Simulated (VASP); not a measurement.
# Rhodium: structure and properties in VASP, part 3 of 4

What structure does Rhodium take at this level, and what are its properties? The start is a cell from a database of measured crystal structures.

VASP 6.6.1; r2SCAN; plane waves and PAW (Rh_pv).

Still holding for the runs below: This run has no spin polarisation. Its electron count is odd, so without a moment it is a metal by construction.

So far. Step 5 (Density of states (r2SCAN)): The finer mesh and the other smearing move the Fermi level by -0.03 eV from the 12×12×12 run, a small shift, which tests the Fermi level alone. Of the states within 0.3 eV of the Fermi level, the largest shares in the PAW spheres are Rh d 93 %. The rest lies in smaller channels or between the spheres. Step 6 (Volume scan with r2SCAN): The pressure here is 20.89 GPa.

The database entry behind the starting cell differs from later determinations by our own check (an axis about 0.2 % short against later determinations), so it need not match the best structure at ambient conditions.

**7. Volume scan with r2SCAN (run 2)**

INCAR reads:

```
SYSTEM = Rh
PREC = Accurate
ENCUT = 400
EDIFF = 1E-06
NELM = 100
ISMEAR = 1
SIGMA = 0.2
LREAL = .FALSE.
ALGO = Normal
METAGGA = R2SCAN
LASPH = .TRUE.
NBANDS = 13
LORBIT = 11
LWAVE = .FALSE.
LCHARG = .FALSE.
KPAR = 2
ISIF = 2
```

POSCAR reads:

```
Rh
1.0
    0.0000000000      1.8738693578      1.8738693578
    1.8738693578      0.0000000000      1.8738693578
    1.8738693578      1.8738693578      0.0000000000
Rh
1
Direct
    0.0000000000      0.0000000000      0.0000000000
```

KPOINTS reads:

```
Automatic mesh
0
Gamma
12 12 12
0 0 0
```

The projector-augmented-wave data sets are Rh_pv (PBE family, release 64).

Command:

```bash
$ mpirun -np 2 vasp_std
```

What it wrote:

```text
[... set-up lines as in an earlier step ...]
 entering main loop
       N       E                     dE             d eps       ncg     rms          rms(c)
DAV:   1     0.818040139302E+02    0.81804E+02   -0.77804E+03  1898   0.104E+03
DAV:   2    -0.278003714462E+02   -0.10960E+03   -0.10482E+03  2032   0.323E+02
DAV:   3    -0.290691061549E+02   -0.12687E+01   -0.12670E+01  2232   0.397E+01
DAV:   4    -0.290740874545E+02   -0.49813E-02   -0.49806E-02  2137   0.257E+00
DAV:   5    -0.290741267567E+02   -0.39302E-04   -0.39301E-04  2147   0.204E-01    0.141E+01
DAV:   6    -0.241091616134E+02    0.49650E+01   -0.40799E+00  1887   0.286E+01    0.288E+00
DAV:   7    -0.241133414578E+02   -0.41798E-02   -0.49778E-02  1947   0.320E+00    0.199E+00
DAV:   8    -0.241110838879E+02    0.22576E-02   -0.39814E-03  1972   0.803E-01    0.351E-01
DAV:   9    -0.241111071272E+02   -0.23239E-04   -0.61658E-04  1997   0.317E-01    0.260E-02
DAV:  10    -0.241111461884E+02   -0.39061E-04   -0.11726E-04  1972   0.139E-01    0.400E-02
DAV:  11    -0.241111344936E+02    0.11695E-04   -0.12965E-05  1932   0.509E-02    0.962E-04
DAV:  12    -0.241111344561E+02    0.37528E-07   -0.23313E-07  1076   0.608E-03
   1 F= -.24111134E+02 E0= -.24112107E+02  d E =0.291620E-02
```

It took 11 s on 2 MPI ranks of Intel Xeon 6975P-C (Granite Rapids), shared host; peak memory 0.21 GiB.

Parts of OUTCAR (step 7):

```text
   ENCUT  =  400.0 eV  29.40 Ry    5.42 a.u.   4.32  4.32  4.32*2*pi/ulx,y,z

   NELECT =      15.0000    total number of electrons

 E-fermi :  12.5789

 k-point     1 :       0.0000    0.0000    0.0000
  band No.  band energies     occupation
    ...
      5       9.1457      2.00000
      6       9.1457      2.00000
      7       9.1457      2.00000
      8      11.4016      2.00000
      9      11.4016      2.00000
     10      29.2347      0.00000
     11      29.8582      0.00000
     12      35.2458      0.00000
     13      35.2458      0.00000

  Total        1.0717736      1.0717736      1.0717736      0.0000000     -0.0000000      0.0000000
  in kB      130.4865375    130.4865375    130.4865375      0.0000000     -0.0000000      0.0000000
  external PRESSURE =     130.4865375 kB  Pullay stress =       0.0000000 kB

 POSITION                                       TOTAL-FORCE (eV/Angst)
 -----------------------------------------------------------------------------------
      0.00000      0.00000      0.00000        -0.000000      0.000000      0.000000
 -----------------------------------------------------------------------------------
    total drift:                                0.000000     -0.000000     -0.000000

  FREE ENERGIE OF THE ION-ELECTRON SYSTEM (eV)
  ---------------------------------------------------
  free  energy   TOTEN  =       -24.1111344561 eV

  energy  without entropy=      -24.1140506527  energy(sigma->0) =      -24.11210652

[... 5 parts as in an earlier step ...]

[... 11 further parts left out ...]
```

This step gave:

- free energy (TOTEN): -24.11 eV
- energy at zero smearing: -24.11 eV
- Fermi energy: 12.58 eV
- pressure: 13.05 GPa

The pressure falls from 20.89 to 13.05 GPa.

The run ends at a pressure of 13.05 GPa.

**8. Volume scan with r2SCAN (run 3)**

INCAR is that of step 7.

POSCAR reads:

```
Rh
1.0
    0.0000000000      1.8867930031      1.8867930031
    1.8867930031      0.0000000000      1.8867930031
    1.8867930031      1.8867930031      0.0000000000
Rh
1
Direct
    0.0000000000      0.0000000000      0.0000000000
```

KPOINTS is that of step 7.

Command:

```bash
$ mpirun -np 2 vasp_std
```

What it wrote:

```text
[... set-up lines as in an earlier step ...]
 entering main loop
       N       E                     dE             d eps       ncg     rms          rms(c)
DAV:   1     0.839805970747E+02    0.83981E+02   -0.79472E+03  1904   0.105E+03
DAV:   2    -0.277790493123E+02   -0.11176E+03   -0.10682E+03  2032   0.325E+02
DAV:   3    -0.291018912580E+02   -0.13228E+01   -0.13209E+01  2302   0.405E+01
DAV:   4    -0.291071731435E+02   -0.52819E-02   -0.52814E-02  2052   0.263E+00
[...]
DAV:  10    -0.241298844217E+02   -0.40054E-04   -0.12386E-04  1992   0.141E-01    0.378E-02
DAV:  11    -0.241298725886E+02    0.11833E-04   -0.12611E-05  1902   0.496E-02    0.984E-04
DAV:  12    -0.241298725725E+02    0.16139E-07   -0.22867E-07  1081   0.597E-03
   1 F= -.24129873E+02 E0= -.24130882E+02  d E =0.302727E-02
```

The job ended after 12 s (2 MPI ranks; peak memory 0.21 GiB; 22 s of CPU time).

OUTCAR, selected parts (step 8):

```text
  Total        0.5148860      0.5148860      0.5148860     -0.0000000     -0.0000000      0.0000000
  in kB       61.4071477     61.4071477     61.4071477     -0.0000000     -0.0000000      0.0000000
  external PRESSURE =      61.4071477 kB  Pullay stress =       0.0000000 kB

 POSITION                                       TOTAL-FORCE (eV/Angst)
 -----------------------------------------------------------------------------------
      0.00000      0.00000      0.00000        -0.000000     -0.000000     -0.000000
 -----------------------------------------------------------------------------------
    total drift:                                0.000000      0.000000      0.000000

  FREE ENERGIE OF THE ION-ELECTRON SYSTEM (eV)
  ---------------------------------------------------
  free  energy   TOTEN  =       -24.1298725725 eV

  energy  without entropy=      -24.1328998405  energy(sigma->0) =      -24.13088166

[... 1 part as in an earlier step ...]

[... 2 further parts left out ...]
[key lines of the parts left out:]
E-fermi :  12.1829
```

The pressure falls from 13.05 to 6.14 GPa.

The run ends at a pressure of 6.14 GPa.

**9. Volume scan with r2SCAN (run 4)**

INCAR is that of step 8.

POSCAR reads:

```
Rh
1.0
    0.0000000000      1.8995419912      1.8995419912
    1.8995419912      0.0000000000      1.8995419912
    1.8995419912      1.8995419912      0.0000000000
Rh
1
Direct
    0.0000000000      0.0000000000      0.0000000000
```

KPOINTS is that of step 8.

Command:

```bash
$ mpirun -np 2 vasp_std
```

What it wrote:

```text
[... set-up lines as in an earlier step ...]
 entering main loop
       N       E                     dE             d eps       ncg     rms          rms(c)
DAV:   1     0.834269857280E+02    0.83427E+02   -0.78774E+03  1895   0.103E+03
DAV:   2    -0.278025477729E+02   -0.11123E+03   -0.10645E+03  2057   0.325E+02
DAV:   3    -0.291221832820E+02   -0.13196E+01   -0.13177E+01  2202   0.404E+01
DAV:   4    -0.291272662837E+02   -0.50830E-02   -0.50820E-02  2167   0.259E+00
[...]
DAV:  10    -0.241370923157E+02   -0.41573E-04   -0.13106E-04  1972   0.144E-01    0.357E-02
DAV:  11    -0.241370802782E+02    0.12037E-04   -0.12476E-05  1927   0.488E-02    0.100E-03
DAV:  12    -0.241370802827E+02   -0.44706E-08   -0.21874E-07  1101   0.578E-03
   1 F= -.24137080E+02 E0= -.24138123E+02  d E =0.312697E-02
```

It took 10 s on 2 MPI ranks; peak memory 0.22 GiB; 20 s of CPU time.

From OUTCAR (step 9):

```text
  Total        0.0005801      0.0005801      0.0005801      0.0000000      0.0000000      0.0000000
  in kB        0.0677978      0.0677978      0.0677978      0.0000000      0.0000000      0.0000000
  external PRESSURE =       0.0677978 kB  Pullay stress =       0.0000000 kB

  FREE ENERGIE OF THE ION-ELECTRON SYSTEM (eV)
  ---------------------------------------------------
  free  energy   TOTEN  =       -24.1370802827 eV

  energy  without entropy=      -24.1402072483  energy(sigma->0) =      -24.13812260

[... 3 parts as in an earlier step ...]

[... 1 further part left out ...]
[key lines of the parts left out:]
E-fermi :  11.8036
```

The pressure falls from 6.14 to 0.01 GPa.

The run ends at a pressure of 0.01 GPa.

**10. Volume scan with r2SCAN (run 5)**

INCAR is that of step 9.

POSCAR reads:

```
Rh
1.0
    0.0000000000      1.9121221061      1.9121221061
    1.9121221061      0.0000000000      1.9121221061
    1.9121221061      1.9121221061      0.0000000000
Rh
1
Direct
    0.0000000000      0.0000000000      0.0000000000
```

KPOINTS is that of step 9.

Command:

```bash
$ mpirun -np 2 vasp_std
```

What it wrote:

```text
[... set-up lines as in an earlier step ...]
 entering main loop
       N       E                     dE             d eps       ncg     rms          rms(c)
DAV:   1     0.819740839415E+02    0.81974E+02   -0.79108E+03  1909   0.103E+03
DAV:   2    -0.278348209147E+02   -0.10981E+03   -0.10546E+03  2022   0.322E+02
DAV:   3    -0.291306371510E+02   -0.12958E+01   -0.12941E+01  2247   0.398E+01
DAV:   4    -0.291360101208E+02   -0.53730E-02   -0.53725E-02  2142   0.264E+00
[...]
DAV:  10    -0.241344744940E+02   -0.43752E-04   -0.13965E-04  1997   0.147E-01    0.340E-02
DAV:  11    -0.241344622311E+02    0.12263E-04   -0.12655E-05  1907   0.486E-02    0.102E-03
DAV:  12    -0.241344622479E+02   -0.16798E-07   -0.20569E-07  1116   0.553E-03
   1 F= -.24134462E+02 E0= -.24135535E+02  d E =0.321826E-02
```

Elapsed: 9.8 s, on 2 MPI ranks; peak memory 0.22 GiB.

Parts of OUTCAR (step 10):

```text
  Total       -0.4711687     -0.4711687     -0.4711687      0.0000000      0.0000000      0.0000000
  in kB      -53.9896053    -53.9896053    -53.9896053      0.0000000      0.0000000      0.0000000
  external PRESSURE =     -53.9896053 kB  Pullay stress =       0.0000000 kB

 POSITION                                       TOTAL-FORCE (eV/Angst)
 -----------------------------------------------------------------------------------
      0.00000      0.00000      0.00000         0.000000      0.000000     -0.000000
 -----------------------------------------------------------------------------------
    total drift:                                0.000000     -0.000000     -0.000000

  FREE ENERGIE OF THE ION-ELECTRON SYSTEM (eV)
  ---------------------------------------------------
  free  energy   TOTEN  =       -24.1344622479 eV

  energy  without entropy=      -24.1376805108  energy(sigma->0) =      -24.13553500

[... 1 part as in an earlier step ...]

[... 2 further parts left out ...]
[key lines of the parts left out:]
E-fermi :  11.4401
```

The pressure falls from 0.01 to -5.40 GPa.

The run ends at a pressure of -5.40 GPa.

**11. Volume scan with r2SCAN (run 6)**

INCAR is that of step 10.

POSCAR reads:

```
Rh
1.0
    0.0000000000      1.9245388313      1.9245388313
    1.9245388313      0.0000000000      1.9245388313
    1.9245388313      1.9245388313      0.0000000000
Rh
1
Direct
    0.0000000000      0.0000000000      0.0000000000
```

KPOINTS is that of step 10.

Command:

```bash
$ mpirun -np 2 vasp_std
```

What it wrote:

```text
[... set-up lines as in an earlier step ...]
 entering main loop
       N       E                     dE             d eps       ncg     rms          rms(c)
DAV:   1     0.838321711729E+02    0.83832E+02   -0.79041E+03  1918   0.103E+03
DAV:   2    -0.277685378646E+02   -0.11160E+03   -0.10755E+03  1992   0.324E+02
DAV:   3    -0.291287589372E+02   -0.13602E+01   -0.13588E+01  2277   0.407E+01
DAV:   4    -0.291345470188E+02   -0.57881E-02   -0.57878E-02  2132   0.275E+00
[...]
DAV:  10    -0.241230627272E+02   -0.46828E-04   -0.14917E-04  1977   0.151E-01    0.324E-02
DAV:  11    -0.241230502639E+02    0.12463E-04   -0.13011E-05  1927   0.487E-02    0.102E-03
DAV:  12    -0.241230502925E+02   -0.28563E-07   -0.18784E-07  1076   0.520E-03
   1 F= -.24123050E+02 E0= -.24124153E+02  d E =0.330739E-02
```

It took 9.6 s on 2 MPI ranks; peak memory 0.22 GiB; 18 s of CPU time.

From OUTCAR (step 11):

```text
  Total       -0.9051568     -0.9051568     -0.9051568      0.0000000      0.0000000      0.0000000
  in kB     -101.7242228   -101.7242228   -101.7242228      0.0000000      0.0000000      0.0000000
  external PRESSURE =    -101.7242228 kB  Pullay stress =       0.0000000 kB

  FREE ENERGIE OF THE ION-ELECTRON SYSTEM (eV)
  ---------------------------------------------------
  free  energy   TOTEN  =       -24.1230502925 eV

  energy  without entropy=      -24.1263576801  energy(sigma->0) =      -24.12415276

[... 2 parts as in an earlier step ...]

[... 2 further parts left out ...]
[key lines of the parts left out:]
E-fermi :  11.0916
```

The pressure falls from -5.40 to -10.17 GPa.

The run ends at a pressure of -10.17 GPa.

**12. Volume scan with r2SCAN (run 7)**

A prediction first. A parabola through the 6 pressures of evenly scaled cells so far, P = -0.01 -289.1 t +780 t² GPa with t = ln(V/V₁) and V₁ the volume at scale 1, gives -14.21 GPa at t = +0.0583.

INCAR is that of step 11.

POSCAR reads:

```
Rh
1.0
    0.0000000000      1.9367973710      1.9367973710
    1.9367973710      0.0000000000      1.9367973710
    1.9367973710      1.9367973710      0.0000000000
Rh
1
Direct
    0.0000000000      0.0000000000      0.0000000000
```

KPOINTS is that of step 11.

Command:

```bash
$ mpirun -np 2 vasp_std
```

What it wrote:

```text
[... set-up lines as in an earlier step ...]
 entering main loop
       N       E                     dE             d eps       ncg     rms          rms(c)
DAV:   1     0.847045753993E+02    0.84705E+02   -0.79876E+03  1877   0.103E+03
DAV:   2    -0.277730853040E+02   -0.11248E+03   -0.10764E+03  2012   0.323E+02
DAV:   3    -0.291184410657E+02   -0.13454E+01   -0.13434E+01  2242   0.404E+01
DAV:   4    -0.291240328801E+02   -0.55918E-02   -0.55908E-02  2142   0.269E+00
[...]
DAV:  10    -0.241040155008E+02   -0.50243E-04   -0.16069E-04  2042   0.155E-01    0.310E-02
DAV:  11    -0.241040026299E+02    0.12871E-04   -0.13495E-05  1937   0.491E-02    0.110E-03
DAV:  12    -0.241040026942E+02   -0.64326E-07   -0.19007E-07  1096   0.514E-03
   1 F= -.24104003E+02 E0= -.24105140E+02  d E =0.341232E-02
```

Run time: 9.6 s. Hardware: 2 MPI ranks; peak memory 0.22 GiB.

OUTCAR, selected parts (step 12):

```text
  Total       -1.3034593     -1.3034593     -1.3034593     -0.0000000      0.0000000     -0.0000000
  in kB     -143.7227434   -143.7227434   -143.7227434     -0.0000000      0.0000000     -0.0000000
  external PRESSURE =    -143.7227434 kB  Pullay stress =       0.0000000 kB

 POSITION                                       TOTAL-FORCE (eV/Angst)
 -----------------------------------------------------------------------------------
      0.00000      0.00000      0.00000        -0.000000     -0.000000     -0.000000
 -----------------------------------------------------------------------------------
    total drift:                                0.000000     -0.000000     -0.000000

  FREE ENERGIE OF THE ION-ELECTRON SYSTEM (eV)
  ---------------------------------------------------
  free  energy   TOTEN  =       -24.1040026942 eV

  energy  without entropy=      -24.1074150124  energy(sigma->0) =      -24.10514013

[... 1 part as in an earlier step ...]

[... 2 further parts left out ...]
[key lines of the parts left out:]
E-fermi :  10.7570
```

The pressure falls from -10.17 to -14.37 GPa. The parabola predicted -14.21 GPa, +0.17 GPa off.

**13. Side by side**

Times are for 2 MPI ranks of Intel Xeon 6975P-C (Granite Rapids), shared host. The series side by side:

```csv
no.,volume scale,energy above the lowest point (meV/atom),pressure (GPa),time,memory (GiB)
1,0.94,57.01,20.89,11 s,0.22
2,0.96,26.02,13.05,11 s,0.21
3,0.98,7.24,6.141,12 s,0.21
4,1,0,0.006780,10 s,0.22
5,1.02,2.59,-5.399,9.8 s,0.22
6,1.04,13.97,-10.17,9.6 s,0.22
7,1.06,32.98,-14.37,9.6 s,0.22
```

**14. Fit for r2SCAN**

This step: Birch-Murnaghan fit, r2SCAN; plane waves and PAW (VASP 6.6.1).

This step runs nothing: it gathers the runs above.

Numbers from this step:

| Item | Value |
| --- | --- |
| pressure derivative of the bulk modulus | 5.124 |
| r.m.s. error of the fit | 7.18e-5 eV/atom |
| minimum inside the sampled range | yes |
| bulk modulus | 282.6 GPa |
| equilibrium volume of the fit | 13.77 Å³/atom |

**Correction: too low a cutoff for the pressure**

This study has ENCUT = 400 eV for its scan of the volume. The stress converges more slowly with the cutoff than energy differences do. VASP takes it at a fixed set of plane waves, and what an incomplete set leaves out, the Pulay stress, makes the pressure too low and a relaxed cell too small. VASP doesn't warn of that. The scan shows it: its pressures should equal -dE/dV of its own energies, but lie 1.2 GPa below on average.

The scan's 7 single points are repeated at higher cutoffs. Changes from the first run's INCAR to the rerun's:

```diff
-ENCUT = 400
+ENCUT = 680
```

Started by `mpirun -np 2 vasp_std`, the last run ends with:

```text
DAV:  10    -0.241024182327E+02   -0.54630E-04   -0.16980E-04  1992   0.162E-01    0.322E-02
DAV:  11    -0.241024062471E+02    0.11986E-04   -0.14441E-05  1932   0.525E-02    0.105E-03
DAV:  12    -0.241024063621E+02   -0.11507E-06   -0.19231E-07  1156   0.541E-03
   1 F= -.24102406E+02 E0= -.24103535E+02  d E =0.338722E-02
```

The runs side by side (E is the free energy, in a Birch-Murnaghan fit):

| run | ENCUT (eV) | pressure less -dE/dV (GPa) | volume at zero pressure (Å³/atom) | volume at the energy's minimum (Å³/atom) | wall time |
| --- | --- | --- | --- | --- | --- |
| first runs | 400 | -1.23 | 13.709 | 13.769 | 74 s on 2 ranks, 7 runs |
| the same again | 400 | -1.23 | 13.709 | 13.769 | 80 s on 2 ranks, 7 runs |
| test | 520 | -0.11 | 13.761 | 13.767 | 1.8 min on 2 ranks, 7 runs |
| rerun | 680 | -0.05 | 13.763 | 13.766 | 2.8 min on 2 ranks, 7 runs |

The last two rows agree within 0.002 Å³/atom and 0.06 GPa, so the tabulated values have converged to about that. The first runs were on 2 MPI ranks of Intel Xeon 6975P-C (Granite Rapids), shared host. The later ones used another build of VASP 6.6.1, on AMD EPYC (Zen 3 and Zen 4) in virtual machines on shared hosts, so their times compare only roughly.

At the higher cutoff the two pressures agree within 0.06 GPa on average. The volume at zero pressure goes from 13.709 to 13.763 Å³/atom, while the volume at the energy's minimum goes from 13.769 to 13.766 Å³/atom. So pressures above at the first cutoff are too low by about 1.2 GPa, and a cell relaxed on them is too small by about 0.4 % in volume. The properties computed on that cell weren't redone in this section.

(Continued in part 4 of 4.)

[Lines on the potential files, build, host, timing and source positions are cut from VASP's logs without a mark.]

[Logs are printed without paths, hosts, clocks, repeated set-up lines and the standing remarks that a program may print on its own settings, such as how far it seeks lower states.]

[Hosts, paths, dates, database ids (printed as entryN), source tags and the programs' standing remarks are cut or masked in the printed files.]
